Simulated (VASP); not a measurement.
# Ir (P6_3/mmc) in VASP: further runs

The runs below take Ir through relaxation of cell and atoms, single point, with PBE.

Everything below comes from runs of VASP 6.6.1. Logs are shortened: lines on timing, memory, paths and dates and some standing lists are left out, and cuts for length are marked.

## Step 1: The cell of the first run

The structure is hexagonal, space group P6_3/mmc (No. 194). Conventional cell: a = 2.746 Å, b = 2.746 Å, c = 8.898 Å, α = 90.00°, β = 90.00°, γ = 120.00°. Within 3.6 Å of Ir (site symmetry -3m) lie 12 Ir at 2.73 to 2.75 Å. Within 3.6 Å of Ir (site symmetry -6m2) lie 12 Ir at 2.73 to 2.75 Å.

## Step 2: Relaxation of cell and atoms, PBE

INCAR

```
SYSTEM = Ir
PREC = Accurate ; ENCUT = 600
EDIFF = 1E-7 ; ISMEAR = 0
SIGMA = 0.1 ; LREAL = .False.
LASPH = .True. ; NELM = 100
ALGO = Normal ; ISIF = 3
LWAVE = .False. ; LCHARG = .False.
GGA = PE ; IBRION = 2
NSW = 100 ; EDIFFG = -0.01
```

KPOINTS

```
Automatic mesh
0
Gamma
  21 21 6
  0 0 0
```

POSCAR

```
Ir
1.0
    2.7463478876      0.0000000000      0.0000000000
   -1.3731739438      2.3784070383      0.0000000000
    0.0000000000      0.0000000000      8.8977182189
Ir
4
Direct
    0.0000000000      0.0000000000      0.0000000000
    0.0000000000      0.0000000000      0.5000000000
    0.3333333333      0.6666666667      0.7500000000
    0.6666666667      0.3333333333      0.2500000000
```

Potentials or basis: VASP PAW PBE potentials, release 64 (Ir).

Run with:

```console
> cat potpaw_PBE.64/Ir/POTCAR > POTCAR
> mpirun -np 1 vasp_std > vasp.out
```

OUTCAR:

```text
SYSTEM = Ir
   PREC = Accurate
   ENCUT = 600
   EDIFF = 1E-7
   ISMEAR = 0
   LREAL = .False.
   LASPH = .True.
   NELM = 100
   ISIF = 3
   GGA = PE
   IBRION = 2
   NSW = 100
   EDIFFG = -0.01

 ion  position               nearest neighbor table
   1  0.000  0.000  0.000-   3 2.73   4 2.73   4 2.73   3 2.73   4 2.73   3 2.73
   2  0.000  0.000  0.500-   3 2.73   4 2.73   4 2.73   3 2.73   4 2.73   3 2.73
   3  0.333  0.667  0.750-   1 2.73   2 2.73   1 2.73   2 2.73   1 2.73   2 2.73
   4  0.667  0.333  0.250-   1 2.73   2 2.73   1 2.73   2 2.73   1 2.73   2 2.73

  LATTYP: Found a hexagonal cell.
 ALAT       =     2.7463478876
 C/A-ratio  =     3.2398365331

  Lattice vectors:

 A1 = (   2.7463478876,   0.0000000000,   0.0000000000)
 A2 = (  -1.3731739438,   2.3784070383,   0.0000000000)
 A3 = (   0.0000000000,   0.0000000000,   8.8977182189)

Analysis of symmetry for initial positions (statically):
=====================================================================
 Subroutine PRICEL returns:
 Original cell was already a primitive cell.

 Routine SETGRP: Setting up the symmetry group for a
 hexagonal supercell.

 Subroutine GETGRP returns: Found 24 space group operations
 (whereof 12 operations were pure point group operations)
 out of a pool of 24 trial point group operations.

The static configuration has the point symmetry D_3d.
 The point group associated with its full space group is D_6h.

Analysis of symmetry for dynamics (positions and initial velocities):
=====================================================================
 Subroutine PRICEL returns:
 Original cell was already a primitive cell.

 Routine SETGRP: Setting up the symmetry group for a
 hexagonal supercell.

 Subroutine GETGRP returns: Found 24 space group operations
 (whereof 12 operations were pure point group operations)
 out of a pool of 24 trial point group operations.

The dynamic configuration has the point symmetry D_3d.
 The point group associated with its full space group is D_6h.

 Subroutine INISYM returns: Found 24 space group operations
 (whereof 12 operations are pure point group operations),
 and found     1 'primitive' translations

----------------------------------------------------------------------------------------

                                     Primitive cell

  volume of cell :      58.1193

  direct lattice vectors                    reciprocal lattice vectors
     2.746347888  0.000000000  0.000000000     0.364119930  0.210224739  0.000000000
    -1.373173944  2.378407038  0.000000000     0.000000000  0.420449479  0.000000000
     0.000000000  0.000000000  8.897718219     0.000000000  0.000000000  0.112388365

  length of vectors
     2.746347888  2.746347888  8.897718219     0.420449479  0.420449479  0.112388365

  position of ions in fractional coordinates (direct lattice)
     0.000000000  0.000000000  0.000000000
     0.000000000  0.000000000  0.500000000
     0.333333333  0.666666667  0.750000000
     0.666666667  0.333333333  0.250000000

  ion indices of the primitive-cell ions
   primitive index   ion index
                 1           1
                 2           2
                 3           3
                 4           4

----------------------------------------------------------------------------------------

 KPOINTS: Automatic mesh

Automatic generation of k-mesh.
 Grid dimensions read from file:
 generate k-points for:   21   21    6

 Generating k-lattice:

  Cartesian coordinates                     Fractional coordinates (reciprocal lattice)
     0.017339044  0.010010702  0.000000000     0.047619048 -0.000000000  0.000000000
     0.000000000  0.020021404  0.000000000     0.000000000  0.047619048  0.000000000
     0.000000000  0.000000000  0.018731394     0.000000000  0.000000000  0.166666667

  Length of vectors
     0.020021404  0.020021404  0.018731394

  Shift w.r.t. Gamma in fractional coordinates (k-lattice)
     0.000000000  0.000000000  0.000000000

 Subroutine IBZKPT returns following result:
 ===========================================

 Found    192 irreducible k-points:

 Following reciprocal coordinates:
            Coordinates               Weight
  0.000000  0.000000  0.000000      1.000000
  0.047619  0.000000  0.000000      6.000000
  0.095238  0.000000  0.000000      6.000000
  0.142857  0.000000  0.000000      6.000000
  0.190476  0.000000  0.000000      6.000000
  0.238095 -0.000000  0.000000      6.000000
[... 16 lines left out ...]
  0.142857  0.095238  0.000000     12.000000
  0.190476  0.095238  0.000000     12.000000
 [... further k-points ...]
   k-points           NKPTS =    192   k-points in BZ     NKDIM =    192   number of bands    NBANDS=     22
   number of dos      NEDOS =    301   number of ions     NIONS =      4
   total plane-waves  NPLWV =  41472
   dimension x,y,z NGX =    24 NGY =   24 NGZ =   72
   dimension x,y,z NGXF=    48 NGYF=   48 NGZF=  144
   ions per type =               4
   NGX,Y,Z   is equivalent  to a cutoff of  14.53, 14.53, 13.45 a.u.
   NGXF,Y,Z  is equivalent  to a cutoff of  29.06, 29.06, 26.91 a.u.
 SYSTEM =  Ir
   PREC   = accura    normal or accurate (medium, high low for compatibility)
   ISTART =      0    job   : 0-new  1-cont  2-samecut
   ICHARG =      2    charge: 1-file 2-atom 10-const
   ISPIN  =      1    spin polarized calculation?
   LNONCOLLINEAR =      F non collinear calculations
   LSORBIT =      F    spin-orbit coupling
   LASPH  =      T    aspherical Exc in radial PAW
   ENCUT  =  600.0 eV  44.10 Ry    6.64 a.u.   5.49  5.49 17.77*2*pi/ulx,y,z
   NELM   =    100;   NELMIN=  2; NELMDL= -5     # of ELM steps
   EDIFF  = 0.1E-06   stopping-criterion for ELM
   LREAL  =      F    real-space projection
   EDIFFG = -.1E-01   stopping-criterion for IOM
   NSW    =    100    number of steps for IOM
   IBRION =      2    ionic relax: 0-MD 1-quasi-New 2-CG
   NFREE  =      1    steps in history (QN), initial steepest desc. (CG)
   ISIF   =      3    stress and relaxation
   ISYM   =      2    0-nonsym 1-usesym 2-fastsym
   POTIM  = 0.5000    time-step for ionic-motion
   TEBEG  =    0.0;   TEEND  =   0.0 temperature during run
   PSTRESS=    0.0 pullay stress
   NELECT =      36.0000    total number of electrons
   NUPDOWN=      -1.0000    fix difference up-down
   EMIN   =  10.00;   EMAX   =-10.00  energy-range for DOS
   EFERMI =   0.00;   METHOD = LEGACY
   ISMEAR =     0;   SIGMA  =   0.10  broadening in eV -4-tet -1-fermi 0-gaus
   EFERMI_NEDOS =   21; number of points for ismear=-14 and -15
   IALGO  =     38    algorithm
   IMIX   =      4    mixing-type and parameters
     AMIX     =   0.40;   BMIX     =  1.00
     AMIX_MAG =   1.60;   BMIX_MAG =  1.00
  volume/ion in A,a.u.               =      14.53        98.05
  Fermi-wavevector in a.u.,A,eV,Ry     =   1.395518  2.637147 26.496956  1.947471
  Thomas-Fermi vector in A             =   2.518962
   LORBIT       =      0    0 simple, 1 ext, 2 COOP (PROOUT), +10 PAW based schemes
   GGA     = PE    functional components
   LHFCALC =     F    Hartree Fock is set to
   AEXX    =    0.0000 exact exchange contribution
   IVDW    =     0    specifies the selected vdW correction
   LEPSILON=     F    determine dielectric tensor
   LRPA    =     F    only Hartree local field effects (RPA)
 conjugate gradient relaxation of ions
 non-spin polarized calculation
 Gauss-broadening in eV      SIGMA  =   0.10
  energy-cutoff  :      600.00
  volume of cell :       58.12
 maximum number of plane-waves:      2004
 NGX is ok and might be reduce to    24
   NGX = 11   NGY = 11   NGZ = 35

--------------------------------------- Ionic step        1  -------------------------------------------

 number of electron      35.9999997 magnetization

 Free energy of the ion-electron system (eV)
  ---------------------------------------------------
  ext. energy  EPLUGINS =         0.00000000
  ---------------------------------------------------
  free energy    TOTEN  =       -35.27095274 eV

  energy without entropy =      -35.25180723  energy(sigma->0) =      -35.26137999

------------------------ aborting loop because EDIFF is reached ----------------------------------------

  FORCE on cell =-STRESS in cart. coord.  units (eV):
  Direction    XX          YY          ZZ          XY          YZ          ZX
  --------------------------------------------------------------------------------------
  -------------------------------------------------------------------------------------
  Total       -0.1854382     -0.1854382      0.9117968     -0.0000000      0.0000000      0.0000000
  in kB       -5.1119823     -5.1119823     25.1355436     -0.0000000      0.0000000      0.0000000
  external PRESSURE =       4.9705264 kB  Pullay stress =       0.0000000 kB
[... 99 lines left out ...]
  energy  without entropy=      -35.2539049224  energy(sigma->0) =      -35.26363596

--------------------------------------- Ionic step        4  -------------------------------------------

 number of electron      35.9999999 magnetization

 E-fermi :  10.0172     XC(G=0): -13.8448

 val. band max:       10.0147406912   @ k =   0.0952   0.0476   0.3333
 cond. band min:      10.0172414228   @ k =   0.3333   0.1429   0.0000
 fundamental gap:      0.0025007316
 Fermi energy:        10.0172387219

 k-point     1 :       0.0000    0.0000    0.0000
  band No.  band energies     occupation
      1      -0.8692      2.00000
      2       1.2795      2.00000
      3       1.3149      2.00000
      4       2.1410      2.00000
      5       5.7448      2.00000
      6       5.7869      2.00000
[... 626 lines left out ...]
  energy  without entropy=      -35.2529346273  energy(sigma->0) =      -35.26263972

--------------------------------------- Ionic step        5  -------------------------------------------

 number of electron      35.9999998 magnetization

 Free energy of the ion-electron system (eV)
  ---------------------------------------------------
  ext. energy  EPLUGINS =         0.00000000
  ---------------------------------------------------
  free energy    TOTEN  =       -35.27357583 eV

  energy without entropy =      -35.25412978  energy(sigma->0) =      -35.26385281

 E-fermi :   9.9525     XC(G=0): -13.8219

 val. band max:        9.9496804205   @ k =   0.3333   0.3333   0.0000
 cond. band min:       9.9557442049   @ k =   0.3333   0.0952   0.1667
 fundamental gap:      0.0060637844
 Fermi energy:         9.9525162602

 k-point     1 :       0.0000    0.0000    0.0000
  band No.  band energies     occupation
      1      -0.8936      2.00000
      2       1.2579      2.00000
      3       1.2933      2.00000
      4       2.1211      2.00000
      5       5.7130      2.00000
      6       5.7554      2.00000
[... 622 lines left out ...]
  FREE ENERGIE OF THE ION-ELECTRON SYSTEM (eV)
  ---------------------------------------------------
  free  energy   TOTEN  =       -35.2735758334 eV

  energy  without entropy=      -35.2541297800  energy(sigma->0) =      -35.26385281

 reached required accuracy - stopping structural energy minimisation
```

Run time: 6.5 min. Hardware: 1 thread of Intel Xeon 6975P-C (Granite Rapids), shared host; peak memory 0.37 GiB.

Results:

```
Free energy                            : -35.2736 eV
Relaxed volume                         : 14.55 Å³/atom
Relaxed cell                           : a = 2.741 Å, b = 2.741 Å, c = 8.943 Å, α = 90.00°, β = 90.00°, γ = 120.00°
Space group after relaxing (to 0.05 Å) : P6_3/mmc (No. 194)
Energy gained by relaxing              : 0.7 meV/atom
Ionic steps                            : 5
Pressure after relaxing                : 0.0 GPa
```

The path:
```
step  energy change (eV)  largest force (eV/Å)  pressure (GPa)  volume (Å³)
   1              0.0000                0.0000            0.50        58.12
   2              0.0011                0.0000           -1.74        58.50
   3             -0.0024                0.0000           -0.54        58.29
   4             -0.0014                0.0000            1.38        57.97
   5             -0.0026                0.0000            0.01        58.20
```

Final structure:
```yaml
crystal:
  lattice:
    - [2.74124, 0.00000, 0.00000]
    - [-1.37062, 2.37398, 0.00000]
    - [0.00000, 0.00000, 8.94261]
  atoms:
    - { symbol: Ir, position: [0.00000, 0.00000, 0.00000] }
    - { symbol: Ir, position: [0.00000, 0.00000, 0.50000] }
    - { symbol: Ir, position: [0.33333, 0.66667, 0.75000] }
    - { symbol: Ir, position: [0.66667, 0.33333, 0.25000] }
```

Levels at points of the mesh, in eV from the Fermi level:
```csv
k point,band 15,band 16,band 17,band 18,band 19,band 20,band 21,band 22
"(0.00, 0.00, 0.00)",-3.19,-1.73,-1.73,-1.01,-1.01,-0.71,-0.35,-0.35
"(0.00, 0.00, 0.50)",-2.60,-2.60,-1.35,-1.35,-1.35,-1.35,0.19,0.19
```

Caveat: the bands computed are all filled at some k points, so no gap is given; spin-orbit coupling is left out, which moves the levels of the heavy elements.

## Step 3: Single point, PBE

This run uses another cell than the first one, of 19.15 Å³/atom, 1.318 times its volume.

INCAR

```
SYSTEM = Ir
  PREC = Accurate
  ENCUT = 520
  EDIFF = 1E-7
  ISMEAR = 0
  SIGMA = 0.1
  LREAL = .False.
  LASPH = .True.
  NELM = 80
  ALGO = Normal
  ISIF = 2
  LWAVE = .False.
  LCHARG = .False.
  GGA = PE
  NBANDS = 26
```

KPOINTS

```
Automatic mesh
0
Gamma
  6 6 2
  0 0 0
```

POSCAR

```
Ir
1.0
    4.3112521282      0.0000000000      0.0000000000
   -2.1556260641      3.7336538651      0.0000000000
    0.0000000000      0.0000000000      4.7593750757
Ir
4
Direct
    0.0000000000      0.0000000000      0.2500000000
    0.0000000000      0.0000000000      0.7500000000
    0.3333333333      0.6666666667      0.7500000000
    0.6666666667      0.3333333333      0.2500000000
```

Potentials or basis: VASP PAW PBE potentials, release 64 (Ir).

Run with:

```console
> cat potpaw_PBE.64/Ir/POTCAR > POTCAR
> mpirun -np 1 vasp_std > vasp.out
```

Wall time 21 s (1 thread of Intel Xeon Platinum 8488C (Sapphire Rapids), shared host); peak memory 0.19 GiB.

Results (log left out):

| Item | Value |
| --- | --- |
| Free energy | -29.9239 eV |
| Pressure | 0.1 GPa |
| Band gap on the k mesh | zero (band 18 reaches 6.60 eV, above the bottom of band 19 at 5.68 eV) |

Stress tensor (GPa, compression positive):
```
 0.31  0.00  0.00
 0.00  0.31  0.00
 0.00  0.00 -0.21
```

Levels at points of the mesh, in eV from the Fermi level:
| k point | band 14 | band 15 | band 16 | band 17 | band 18 | band 19 | band 20 | band 21 | band 22 | band 23 |
| --- | --- | --- | --- | --- | --- | --- | --- | --- | --- | --- |
| (0.00, 0.00, 0.00) | -2.09 | -2.09 | -1.25 | 0.02 | 0.02 | 0.40 | 0.63 | 0.63 | 0.64 | 6.30 |
| (0.50, 0.00, 0.00) | -0.84 | -0.74 | 0.19 | 0.42 | 0.49 | 0.54 | 1.11 | 1.45 | 1.77 | 2.08 |
| (0.00, 0.00, 0.50) | -1.83 | -1.83 | -1.83 | -0.81 | -0.81 | -0.42 | -0.42 | -0.42 | -0.42 | 7.79 |
| (0.50, 0.00, 0.50) | -1.61 | -0.22 | -0.22 | -0.18 | -0.18 | 0.08 | 0.08 | 0.41 | 0.41 | 2.28 |

Caveat: the k points lie up to 0.66 Å⁻¹ apart; spin-orbit coupling is left out, which moves the levels of the heavy elements.

## Step 4: Single point, PBE

This run uses another cell than the first one, of 15.43 Å³/atom, 1.062 times its volume.

INCAR

```
SYSTEM = Ir
PREC = Accurate
ENCUT = 520
EDIFF = 1E-6
ISMEAR = 0
SIGMA = 0.1
LREAL = .False.
LASPH = .True.
NELM = 100
ALGO = Normal
ISIF = 2
LWAVE = .False.
LCHARG = .False.
GGA = PE
NBANDS = 26
```

KPOINTS

```
Automatic mesh
0
Gamma
  9 9 2
  0 0 0
```

POSCAR

```
Ir
1.0
    2.9685882496      0.0000000000      0.0000000000
   -1.4842941248      2.5708728376      0.0000000000
    0.0000000000      0.0000000000      8.0851793791
Ir
4
Direct
    0.0000000000      0.0000000000      0.2500000000
    0.0000000000      0.0000000000      0.7500000000
    0.3333333333      0.6666666667      0.7500000000
    0.6666666667      0.3333333333      0.2500000000
```

Run with:

```console
> cat potpaw_PBE.64/Ir/POTCAR > POTCAR
> mpirun -np 1 vasp_std > vasp.out
```

Wall time 21 s (1 thread of Intel Xeon Platinum 8488C (Sapphire Rapids), shared host); peak memory 0.19 GiB.

It converged, with:

```
Free energy            : 37.7764 eV
Pressure               : 420.2 GPa
Band gap on the k mesh : zero (band 18 reaches 12.78 eV, above the bottom of band 19 at 9.11 eV)
```

Stress tensor (GPa, compression positive):
```
629.78   0.00   0.00
  0.00 629.78   0.00
  0.00   0.00   0.97
```

Levels at points of the mesh, in eV from the Fermi level:
| k point | band 16 | band 17 | band 18 | band 19 | band 20 | band 21 |
| --- | --- | --- | --- | --- | --- | --- |
| (0.00, 0.00, 0.00) | -4.19 | -4.13 | -1.27 | -1.27 | -1.22 | -1.22 |
| (0.00, 0.00, 0.50) | -4.19 | -1.78 | -1.78 | -1.24 | -1.24 | -1.24 |

Caveat: the k points lie up to 0.39 Å⁻¹ apart; spin-orbit coupling is left out, which moves the levels of the heavy elements.

## Step 5: Single point, PBE

This run uses another cell than the first one, of 19.30 Å³/atom, 1.329 times its volume.

INCAR

```
ALGO     = Fast           # electronic algorithm
EDIFF    = 1E-7           # SCF threshold, eV
ENCUT    = 520            # plane-wave cutoff, eV
GGA      = PE             # functional
ISIF     = 2              # what is computed and relaxed
ISMEAR   = 0              # smearing method
LASPH    = True           # aspherical terms in the spheres
LCHARG   = False          # write CHGCAR
LREAL    = False          # projectors in reciprocal space
LWAVE    = False          # write WAVECAR
NBANDS   = 26             # bands
NELM     = 100            # most SCF steps
PREC     = Accurate       # precision mode
SIGMA    = 0.1            # smearing width, eV
```

KPOINTS

```
k-points
0
Gamma
  6 6 4
```

POSCAR

```
Ir
1.0
    4.2761115244      0.0000000000      0.0000000000
   -2.1380557622      3.7032212095      0.0000000000
    0.0000000000      0.0000000000      4.8764111040
Ir
4
Direct
    0.0000000000      0.0000000000      0.2500000000
    0.0000000000      0.0000000000      0.7500000000
    0.3333333333      0.6666666667      0.7500000000
    0.6666666667      0.3333333333      0.2500000000
```

Run with:

```console
> cat potpaw_PBE.64/Ir/POTCAR > POTCAR
> mpirun -np 1 vasp_std > vasp.out
```

Wall time 29 s (1 thread of Intel Xeon Platinum 8488C (Sapphire Rapids), shared host); peak memory 0.19 GiB.

Results (log left out):

| Quantity | Value |
| --- | --- |
| Free energy | -29.5780 eV |
| Pressure | -0.3 GPa |
| Band gap on the k mesh | zero (band 18 reaches 6.48 eV, above the bottom of band 19 at 5.57 eV) |

Stress tensor (GPa, compression positive):
```
-0.42  0.00  0.00
 0.00 -0.42  0.00
 0.00  0.00  0.08
```

Levels at points of the mesh, in eV from the Fermi level:
| k point | band 16 | band 17 | band 18 | band 19 | band 20 | band 21 |
| --- | --- | --- | --- | --- | --- | --- |
| (0.00, 0.00, 0.00) | -1.35 | -0.06 | -0.06 | 0.08 | 0.36 | 0.36 |
| (0.50, 0.00, 0.00) | 0.09 | 0.25 | 0.42 | 0.50 | 0.94 | 1.54 |
| (0.00, 0.00, 0.50) | -1.97 | -0.89 | -0.89 | -0.50 | -0.50 | -0.50 |
| (0.50, 0.00, 0.50) | -0.32 | -0.15 | -0.15 | 0.01 | 0.01 | 0.43 |

Caveat: spin-orbit coupling is left out, which moves the levels of the heavy elements.

(Part 1 of 2 ends here.)

Follow-up:

The output of one of the VASP runs behind these results (Ir, PBE, 21×21×6 mesh) holds a warning:

```
Your highest band is occupied at some k-points! Unless you are
performing a calculation for an insulator or semiconductor, without
unoccupied bands, you have included TOO FEW BANDS!! Please increase
the parameter NBANDS in file INCAR to ensure that the highest band
is unoccupied at all k-points. It is always recommended to include
a few unoccupied bands to accelerate the convergence of
molecular-dynamics runs (even for insulators or semiconductors),
since the presence of unoccupied bands improves wavefunction
prediction and helps to suppress 'band-crossings'.
```

With 22 bands the highest one wasn't always empty. A run without an empty band can't tell whether further states should be occupied, and if they should, its results are off.

So the calculation was run again with this line in the INCAR, and nothing else changed:

```
NBANDS = 31
```

The warning no longer appears.

|  | first run | second run |
| --- | --- | --- |
| energy per atom, σ → 0 (eV) | -8.8160 | -8.8160 |
| relaxed volume per atom (Å³) | 14.55 | 14.55 |
| relaxed length of the first cell vector (Å) | 2.741 | 2.741 |
| relaxed length of the third cell vector (Å) | 8.943 | 8.943 |

Here the values hardly move, which could only be known by checking.

Both runs used VASP 6.6.1, the later one in a build with local bug fixes. The second took 11 min on one core of an Intel Xeon 6975P-C, on a shared host.
